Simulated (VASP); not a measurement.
# Si (Fd-3m) in VASP: settings compared

One crystal, Si, is run at these levels: PBE, HSE06, HSE03; tasks: G0W0 quasiparticle levels, evGW0 quasiparticle levels, band structure.

All numbers are computed with VASP 6.6.1; they aren't measurements. Logs are shortened: lines on timing, memory, paths and dates and some standing lists are left out, and cuts for length are marked.

## (1) The crystal as given

It takes space group Fd-3m (No. 227, cubic). The conventional cell has a = 5.444 Å, b = 5.444 Å, c = 5.444 Å, α = 90.00°, β = 90.00°, γ = 90.00°. Around Si (site symmetry -43m) lie 4 Si at 2.36 Å.

## (2) G0W0 quasiparticle levels, PBE

POSCAR

```
Si
1.0
    0.0000000000      2.7218511865      2.7218511865
    2.7218511865      0.0000000000      2.7218511865
    2.7218511865      2.7218511865      0.0000000000
Si
2
Direct
    0.5000000000      0.5000000000      0.5000000000
    0.7500000000      0.7500000000      0.7500000000
```

INCAR.step1

```
SYSTEM = Si
PREC = Accurate ; ENCUT = 500
EDIFF = 1E-8 ; ISMEAR = 0
SIGMA = 0.01 ; LREAL = .FALSE.
LASPH = .TRUE. ; NELM = 60
ALGO = Normal ; LWAVE = .TRUE.
LCHARG = .FALSE. ; GGA = PE
```

INCAR.step2

```
SYSTEM = Si
PREC = Accurate ; ENCUT = 500
EDIFF = 1E-8 ; ISMEAR = 0
SIGMA = 0.01 ; LREAL = .FALSE.
LASPH = .TRUE. ; NELM = 1
ALGO = Exact ; LWAVE = .TRUE.
LCHARG = .FALSE. ; GGA = PE
NBANDS = 139 ; LOPTICS = .TRUE.
ISTART = 1
```

INCAR.step3

```
SYSTEM = Si
PREC = Accurate ; ENCUT = 500
EDIFF = 1E-8 ; ISMEAR = 0
SIGMA = 0.01 ; LREAL = .FALSE.
LASPH = .TRUE. ; ALGO = EVGW0
LWAVE = .FALSE. ; LCHARG = .FALSE.
GGA = PE ; NELMGW = 1
NBANDS = 139 ; ENCUTGW = 100
NOMEGA = 48 ; PRECFOCK = Fast
ISTART = 1 ; NBANDSGW = 12
```

KPOINTS

```
Automatic mesh
0
G
  5 5 5
  0 0 0
```

Potentials or basis: VASP PAW PBE potentials, release 64 (Si_GW).

Command:

```
$ cat potpaw_PBE.64/Si_GW/POTCAR > POTCAR
$ cp INCAR.step1 INCAR
$ mpirun -np 1 vasp_std > vasp.out
$ cp INCAR.step2 INCAR
$ mpirun -np 1 vasp_std > vasp.out
$ cp INCAR.step3 INCAR
$ mpirun -np 1 vasp_std > vasp.out
```

OUTCAR:

```text
SYSTEM = Si
   PREC = Accurate
   ENCUT = 500
   EDIFF = 1E-8
   ISMEAR = 0
   LREAL = .FALSE.
   LASPH = .TRUE.
   GGA = PE
   NELMGW = 1
   ENCUTGW = 100
   PRECFOCK = Fast
   ISTART = 1

 ion  position               nearest neighbor table
   1  0.500  0.500  0.500-   2 2.36   2 2.36   2 2.36   2 2.36
   2  0.750  0.750  0.750-   1 2.36   1 2.36   1 2.36   1 2.36

  LATTYP: Found a face centered cubic cell.
 ALAT       =     5.4437023730

  Lattice vectors:

 A1 = (   0.0000000000,   2.7218511865,   2.7218511865)
 A2 = (   2.7218511865,   0.0000000000,   2.7218511865)
 A3 = (   2.7218511865,   2.7218511865,   0.0000000000)

Analysis of symmetry for initial positions (statically):
=====================================================================
 Subroutine PRICEL returns:
 Original cell was already a primitive cell.

 Routine SETGRP: Setting up the symmetry group for a
 face centered cubic supercell.

 Subroutine GETGRP returns: Found 48 space group operations
 (whereof 24 operations were pure point group operations)
 out of a pool of 48 trial point group operations.

The static configuration has the point symmetry T_d .
 The point group associated with its full space group is O_h .

Analysis of symmetry for dynamics (positions and initial velocities):
=====================================================================
 Subroutine PRICEL returns:
 Original cell was already a primitive cell.

 Routine SETGRP: Setting up the symmetry group for a
 face centered cubic supercell.

 Subroutine GETGRP returns: Found 48 space group operations
 (whereof 24 operations were pure point group operations)
 out of a pool of 48 trial point group operations.

The dynamic configuration has the point symmetry T_d .
 The point group associated with its full space group is O_h .

 Subroutine INISYM returns: Found 48 space group operations
 (whereof 24 operations are pure point group operations),
 and found     1 'primitive' translations

----------------------------------------------------------------------------------------

                                     Primitive cell

  volume of cell :      40.3295

  direct lattice vectors                    reciprocal lattice vectors
     0.000000000  2.721851186  2.721851186    -0.183698507  0.183698507  0.183698507
     2.721851186  0.000000000  2.721851186     0.183698507 -0.183698507  0.183698507
     2.721851186  2.721851186  0.000000000     0.183698507  0.183698507 -0.183698507

  length of vectors
     3.849278863  3.849278863  3.849278863     0.318175148  0.318175148  0.318175148

  position of ions in fractional coordinates (direct lattice)
     0.500000000  0.500000000  0.500000000
     0.750000000  0.750000000  0.750000000

  ion indices of the primitive-cell ions
   primitive index   ion index
                 1           1
                 2           2

----------------------------------------------------------------------------------------

 KPOINTS: Automatic mesh

Automatic generation of k-mesh.
 Grid dimensions read from file:
 generate k-points for:    5    5    5

 Generating k-lattice:

  Cartesian coordinates                     Fractional coordinates (reciprocal lattice)
    -0.036739701  0.036739701  0.036739701     0.200000000  0.000000000  0.000000000
     0.036739701 -0.036739701  0.036739701     0.000000000  0.200000000  0.000000000
     0.036739701  0.036739701 -0.036739701     0.000000000  0.000000000  0.200000000

  Length of vectors
     0.063635030  0.063635030  0.063635030

  Shift w.r.t. Gamma in fractional coordinates (k-lattice)
     0.000000000  0.000000000  0.000000000

 Subroutine IBZKPT returns following result:
 ===========================================

 Found     10 irreducible k-points:

 Following reciprocal coordinates:
            Coordinates               Weight
  0.000000  0.000000  0.000000      1.000000
  0.200000  0.000000  0.000000      8.000000
  0.400000  0.000000  0.000000      8.000000
  0.200000  0.200000  0.000000      6.000000
  0.400000  0.200000  0.000000     24.000000
 -0.400000  0.200000  0.000000     24.000000
 -0.200000  0.200000  0.000000     12.000000
  0.400000  0.400000  0.000000      6.000000
 -0.400000  0.400000  0.000000     12.000000
 -0.400000  0.400000  0.200000     24.000000
   k-points           NKPTS =     10   k-points in BZ     NKDIM =    125   number of bands    NBANDS=    139
   number of dos      NEDOS =    301   number of ions     NIONS =      2
   total plane-waves  NPLWV =  21952
   dimension x,y,z NGX =    28 NGY =   28 NGZ =   28
   dimension x,y,z NGXF=    56 NGYF=   56 NGZF=   56
   ions per type =               2
   NGX,Y,Z   is equivalent  to a cutoff of  12.09, 12.09, 12.09 a.u.
   NGXF,Y,Z  is equivalent  to a cutoff of  24.19, 24.19, 24.19 a.u.
 SYSTEM =  Si
   PREC   = accura    normal or accurate (medium, high low for compatibility)
   ISTART =      1    job   : 0-new  1-cont  2-samecut
   ICHARG =      0    charge: 1-file 2-atom 10-const
   ISPIN  =      1    spin polarized calculation?
   LNONCOLLINEAR =      F non collinear calculations
   LSORBIT =      F    spin-orbit coupling
   LASPH  =      T    aspherical Exc in radial PAW
   ENCUT  =  500.0 eV  36.75 Ry    6.06 a.u.   7.02  7.02  7.02*2*pi/ulx,y,z
   NELM   =     60;   NELMIN=  2; NELMDL=  0     # of ELM steps
   EDIFF  = 0.1E-07   stopping-criterion for ELM
   LREAL  =      F    real-space projection
   EDIFFG = 0.1E-06   stopping-criterion for IOM
   NSW    =      0    number of steps for IOM
   IBRION =     -1    ionic relax: 0-MD 1-quasi-New 2-CG
   NFREE  =      0    steps in history (QN), initial steepest desc. (CG)
   ISIF   =      0    stress and relaxation
   ISYM   =      3    0-nonsym 1-usesym 2-fastsym
   POTIM  = 0.5000    time-step for ionic-motion
   TEBEG  =    0.0;   TEEND  =   0.0 temperature during run
   PSTRESS=    0.0 pullay stress
   NELECT =       8.0000    total number of electrons
   NUPDOWN=      -1.0000    fix difference up-down
   EMIN   =  10.00;   EMAX   =-10.00  energy-range for DOS
   EFERMI =   0.00;   METHOD = LEGACY
   ISMEAR =     0;   SIGMA  =   0.01  broadening in eV -4-tet -1-fermi 0-gaus
   EFERMI_NEDOS =   21; number of points for ismear=-14 and -15
   IALGO  =     38    algorithm
   IMIX   =      4    mixing-type and parameters
     AMIX     =   0.40;   BMIX     =  1.00
     AMIX_MAG =   1.60;   BMIX_MAG =  1.00
  volume/ion in A,a.u.               =      20.16       136.08
  Fermi-wavevector in a.u.,A,eV,Ry     =   0.954766  1.804247 12.402783  0.911579
  Thomas-Fermi vector in A             =   2.083543
   LORBIT       =      0    0 simple, 1 ext, 2 COOP (PROOUT), +10 PAW based schemes
   GGA     = PE    functional components
   LHFCALC =     T    Hartree Fock is set to
   PRECFOCK=fast      Normal, Fast or Accurate (Low or Medium for compatibility)
   ENCUT4O =  -1.0   cutoff for four orbital integrals eV
   NKREDX  =     1    reduce k-point grid by
   NKREDY  =     1    reduce k-point grid by
   NKREDZ  =     1    reduce k-point grid by
   AEXX    =    1.0000 exact exchange contribution
   HFSCREEN=    0.0000 screening length (either q_TF or 0.3 A-1)
   HFSCREENC=   0.0000 screening length for correlation (either q_TF or 0.3 A-1)
   ENCUTFOCK=  -1.0 apply spherical cutoff to Coloumb kernel
   IVDW    =     0    specifies the selected vdW correction
   LEPSILON=     F    determine dielectric tensor
   LRPA    =     F    only Hartree local field effects (RPA)
   LRPAFORCE           =     F    calculate RPA forces
   ENCUTGW             = 100.0    cutoff for response function in eV
   ENCUTGWSOFT         =  80.0    soft cutoff for Coulomb kernel in GW response function in eV
   ENCUTLF             =  -1.0    cutoff for local field effects
   NELMGW              =     1    number of iterations in solving QP/BSE equation
   NELMHF              =     1    number of iterations in the inner HF iteration
   NKREDLFX            =     1    NKREDLFY  =   1   NKREDLFZ  =   1
 non-spin polarized calculation
 Gauss-broadening in eV      SIGMA  =   0.01
  energy-cutoff  :      500.00
  volume of cell :       40.33
 maximum number of plane-waves:      1032
  NGX = 16; NGY = 16; NGZ = 16
   NGX = 13   NGY = 13   NGZ = 13
 maximum number of plane-waves:        97
 NGX is ok and might be reduce to    14

 QP shifts <psi_nk| G(iteration)W_0 |psi_nk>: iteration 1
 for sc-GW calculations column KS-energies equals QP-energies in previous step
 and V_xc(KS)=  KS-energies - (<T + V_ion + V_H > + <T+V_H+V_ion>^1  + <V_x>^1)

 k-point   1 :       0.0000    0.0000    0.0000
  band No.  KS-energies  QP-energies   sigma(KS)   V_xc(KS)     V^pw_x(r,r')   Z            occupation Imag(sigma)

      1      -6.5052      -6.9329     -11.0995     -10.4429     -17.4813       0.6516       2.0000       1.1921
      2       5.4114       4.9699     -11.9785     -11.3932     -12.8123       0.7542       2.0000       0.0732
      3       5.4114       4.9699     -11.9785     -11.3932     -12.8123       0.7542       2.0000       0.0732
      4       5.4114       4.9699     -11.9785     -11.3932     -12.8123       0.7542       2.0000       0.0732
      5       7.9631       8.1185      -9.8834     -10.0897      -5.6616       0.7527       0.0000      -0.0632
      6       7.9631       8.1185      -9.8834     -10.0897      -5.6616       0.7527       0.0000      -0.0632
      7       7.9631       8.1185      -9.8834     -10.0897      -5.6616       0.7527       0.0000      -0.0632
      8       8.6901       8.9909     -10.6486     -11.0525      -6.0088       0.7445       0.0000      -0.0630
      9      13.1232      13.3317      -9.7104      -9.9895      -4.2010       0.7469       0.0000      -0.2090
     10      13.1232      13.3317      -9.7104      -9.9895      -4.2010       0.7469       0.0000      -0.2090
     11      13.3383      13.1236      -8.0234      -7.7437      -2.6425       0.7676       0.0000      -0.2891
     12      16.6283      16.5440      -8.4445      -8.3314      -2.2597       0.7455       0.0000      -0.6049

 k-point   2 :       0.2000    0.0000    0.0000
  band No.  KS-energies  QP-energies   sigma(KS)   V_xc(KS)     V^pw_x(r,r')   Z            occupation Imag(sigma)

      1      -5.9909      -6.4323     -11.1590     -10.4925     -17.3105       0.6622       2.0000       1.1173
      2       2.4080       1.9212     -11.4837     -10.8134     -13.3856       0.7261       2.0000       0.1244
      3       4.8342       4.3818     -11.7876     -11.1861     -12.7551       0.7522       2.0000       0.0732
      4       4.8342       4.3818     -11.7876     -11.1861     -12.7551       0.7522       2.0000       0.0732
      5       7.6013       7.7530      -9.9738     -10.1744      -5.8012       0.7564       0.0000      -0.0576
      6       8.7604       8.9207     -10.0052     -10.2204      -5.5407       0.7445       0.0000      -0.0754
      7       8.7604       8.9207     -10.0052     -10.2204      -5.5407       0.7445       0.0000      -0.0754
      8      11.3991      11.6014     -10.5563     -10.8329      -5.2978       0.7314       0.0000      -0.1588
      9      12.4559      12.5807      -9.3780      -9.5451      -3.9983       0.7469       0.0000      -0.2058
     10      12.4559      12.5807      -9.3780      -9.5451      -3.9983       0.7469       0.0000      -0.2058
     11      14.5307      14.3445      -8.2063      -7.9601      -2.4755       0.7564       0.0000      -0.3732
     12      16.3266      16.1993      -8.5120      -8.3413      -2.4798       0.7458       0.0000      -0.4826
[... 100 lines left out ...]
      1      -2.6140      -3.0612     -11.5963     -10.9510     -16.2225       0.6930       2.0000       0.6068
      2      -2.0097      -2.4662     -11.5219     -10.8641     -15.8311       0.6941       2.0000       0.5197
      3       1.3733       0.8151     -10.7546      -9.9804     -13.0014       0.7210       2.0000       0.1422
      4       2.8488       2.3096     -11.4372     -10.7030     -13.2274       0.7343       2.0000       0.0966
      5       6.4451       6.4518      -9.0355      -9.0442      -5.1212       0.7703       0.0000      -0.0585
      6       8.5570       8.6175      -9.5022      -9.5824      -5.0668       0.7541       0.0000      -0.0734
      7      13.4661      13.6288     -10.1688     -10.3947      -3.9989       0.7203       0.0000      -0.3476
      8      14.0461      14.2001     -10.2256     -10.4358      -4.3388       0.7327       0.0000      -0.3283
      9      14.0805      14.2381     -10.2856     -10.5033      -3.9465       0.7241       0.0000      -0.3936
     10      14.4605      14.5849      -9.8375     -10.0061      -3.9862       0.7381       0.0000      -0.3523
     11      19.6662      19.7900     -10.3521     -10.5254      -3.1656       0.7145       0.0000      -0.8419
     12      19.7190      19.8987     -10.2633     -10.5109      -3.2258       0.7258       0.0000      -0.9017

 k-point  10 :      -0.4000    0.4000    0.2000
  band No.  KS-energies  QP-energies   sigma(KS)   V_xc(KS)     V^pw_x(r,r')   Z            occupation Imag(sigma)

      1      -3.3743      -3.8311     -11.4885     -10.8275     -16.4621       0.6912       2.0000       0.7213
      2      -1.1382      -1.5929     -11.6568     -11.0037     -15.5332       0.6961       2.0000       0.4002
      3       1.4566       0.9048     -10.7910     -10.0264     -13.0061       0.7218       2.0000       0.1387
      4       2.4377       1.9035     -11.0301     -10.3003     -12.7919       0.7319       2.0000       0.1070
      5       8.7972       8.8810      -9.6697      -9.7814      -5.1830       0.7501       0.0000      -0.0774
      6       9.1813       9.2132      -9.3500      -9.3924      -4.8363       0.7536       0.0000      -0.0839
      7       9.8164       9.9854      -9.8911     -10.1195      -4.9520       0.7402       0.0000      -0.1116
      8      13.1651      13.2882      -9.9204     -10.0892      -4.0393       0.7294       0.0000      -0.2949
      9      13.8297      14.0098     -10.3726     -10.6203      -4.3175       0.7270       0.0000      -0.3431
     10      15.5637      15.7309     -10.1580     -10.3861      -3.8306       0.7328       0.0000      -0.4751
     11      18.6396      18.7967     -10.3409     -10.5579      -3.2934       0.7241       0.0000      -0.7946
     12      19.7927      19.7804      -9.4105      -9.3935      -2.6495       0.7266       0.0000      -0.7930
```

It took 2.6 min on 1 thread of AMD EPYC 9R45 (Zen 5), shared host; peak memory 0.44 GiB.

What came out:

```
Band gap on the k mesh, mean-field level : 0.59 eV, indirect (least direct gap 2.55 eV)
Quasiparticle gap                        : 1.02 eV
Least direct quasiparticle gap           : 3.15 eV
```

Mean-field levels at points of the mesh, in eV from the valence-band top:
| k point | band 2 | band 3 | band 4 | band 5 | band 6 | band 7 |
| --- | --- | --- | --- | --- | --- | --- |
| (0.00, 0.00, 0.00) | 0.00 | 0.00 | 0.00 | 2.55 | 2.55 | 2.55 |

Caveat: screening cutoff and mesh are small and nothing is extrapolated, so the quasiparticle values aren't converged; an odd mesh through Γ misses points on the zone boundary, where band edges often lie.

[end of part 1 of 3]

Refining the calculation:

There is a warning in the output of one of the VASP runs behind these results (Si, GW on PBE, 5×5×5 mesh):

```
Automatic setting of frequency mesh for GW failed. Frequency mesh
properly not suitable for determining QP energies. Consider
increasing number of kpoints.
```

The frequency grid, with NOMEGA = 48 and OMEGAMAX left to VASP, is too coarse for a Kohn–Sham gap of 0.59 eV. The warning speaks of k-points, but it appears when OMEGAMAX/NOMEGA is more than about half the Kohn–Sham gap, and a denser frequency grid ends it on the same k mesh.

The run was repeated with these lines in the INCAR, all else as before:

```
NOMEGA = 112
OMEGAMAX = 30
```

The warning no longer appears. A third run, with NOMEGA = 208, tests whether that is enough.

|  | first run | second run | third run |
| --- | --- | --- | --- |
| quasiparticle gap (eV) | 1.02 | 1.03 | 1.02 |
| least direct quasiparticle gap (eV) | 3.15 | 3.14 | 3.13 |

Here the coarse grid did little harm: the three values of the gap lie within 0.01 eV, and those of the direct gap within 0.02 eV. That could only be known by checking. The k mesh, the bands and the response cutoff are unchanged, so this says nothing about their convergence.

All runs used VASP 6.6.1, the later ones in a build with local bug fixes that don't change this comparison. The second took 155 s on one core of an Intel Xeon 6975P-C, on a shared host.
